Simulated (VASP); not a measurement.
A run of VASP 6.6.1 is set up as follows.

Contents of INCAR:

```
SYSTEM = Os2O
ALGO     = Normal         ! electronic algorithm
EDIFF    = 1E-6           ! SCF threshold, eV
EDIFFG   = -0.01          ! ionic threshold
ENCUT    = 600            ! plane-wave cutoff, eV
GGA      = PE             ! functional
IBRION   = 2              ! ionic algorithm
ISIF     = 3              ! what is computed and relaxed
ISMEAR   = 0              ! smearing method
LASPH    = .True.         ! aspherical terms in the spheres
LCHARG   = .False.        ! write CHGCAR
LREAL    = .False.        ! projectors in reciprocal space
LWAVE    = .False.        ! write WAVECAR
NELM     = 100            ! most SCF steps
NSW      = 100            ! ionic steps
PREC     = Accurate       ! precision mode
SIGMA    = 0.1            ! smearing width, eV
```

The input KPOINTS:

```
k-points
0
Gamma
  18 18 4
  0 0 0
```

POSCAR

```
Os2O
1.0
    2.7467136889      0.0000000000      0.0000000000
   -1.3733568445      2.3787238316      0.0000000000
    0.0000000000      0.0000000000     11.1290337554
Os O
4 2
Direct
    0.3333333333      0.6666666667      0.5919512119
    0.6666666667      0.3333333333      0.0919512119
    0.3333333333      0.6666666667      0.9080487881
    0.6666666667      0.3333333333      0.4080487881
    0.3333333333      0.6666666667      0.2500000000
    0.6666666667      0.3333333333      0.7500000000
```

Potentials or basis: VASP PAW PBE potentials, release 64 (Os, O).

Command:

```console
$ cat potpaw_PBE.64/Os/POTCAR potpaw_PBE.64/O/POTCAR > POTCAR
$ mpirun -np 1 vasp_std > vasp.out
```

Problem. Estimate the space group after relaxing (to 0.1 Å).

Solution. P6_3/mmc (No. 194).

Problem. Estimate the relaxed volume.

Solution. 12.11 Å³/atom.

Problem. What does it give for the relaxed cell?

Solution. a = 2.748 Å, b = 2.748 Å, c = 11.112 Å, α = 90.00°, β = 90.00°, γ = 120.00°.

Final structure:
```cif
data_structure
_symmetry_space_group_name_H-M 'P 1'
_symmetry_Int_Tables_number 1
_cell_length_a 2.7481
_cell_length_b 2.7481
_cell_length_c 11.1120
_cell_angle_alpha 90.000
_cell_angle_beta 90.000
_cell_angle_gamma 120.000
_cell_volume 72.67
loop_
_atom_site_label
_atom_site_type_symbol
_atom_site_fract_x
_atom_site_fract_y
_atom_site_fract_z
_atom_site_occupancy
Os1 Os 0.33333 0.66667 0.59157 1
Os2 Os 0.66667 0.33333 0.09157 1
Os3 Os 0.33333 0.66667 0.90843 1
Os4 Os 0.66667 0.33333 0.40843 1
O1 O 0.33333 0.66667 0.25000 1
O2 O 0.66667 0.33333 0.75000 1
```

Caveat: the highest band isn't always empty, so the run may have too few bands.

Cost: the PBE cell relaxation behind this (6 atoms in its input) took 5.5 min of wall time on one MPI rank of Intel Xeon 6975P-C (Granite Rapids). The host was shared with other jobs, which can slow a run.

A second look at the settings:

There is a warning in the output of the VASP run above:

```
Your highest band is occupied at some k-points! Unless you are
performing a calculation for an insulator or semiconductor, without
unoccupied bands, you have included TOO FEW BANDS!! Please increase
the parameter NBANDS in file INCAR to ensure that the highest band
is unoccupied at all k-points. It is always recommended to include
a few unoccupied bands to accelerate the convergence of
molecular-dynamics runs (even for insulators or semiconductors),
since the presence of unoccupied bands improves wavefunction
prediction and helps to suppress 'band-crossings'.
```

With 26 bands the highest one wasn't always empty. A run without an empty band can't tell whether further states should be occupied, and if they should, its results are off.

The run was repeated with this line in the INCAR, and nothing else changed:

```
NBANDS = 37
```

The warning no longer appears.

|  | first run | second run |
| --- | --- | --- |
| relaxed volume per atom (Å³) | 12.11 | 12.11 |
| relaxed length of the first cell vector (Å) | 2.748 | 2.748 |
| relaxed length of the third cell vector (Å) | 11.112 | 11.112 |

Here the values hardly move, which could only be known by checking.

Both runs used VASP 6.6.1, the later one in a build with local bug fixes. The second took 11 min on one core of an Intel Xeon 6975P-C, on a shared host.
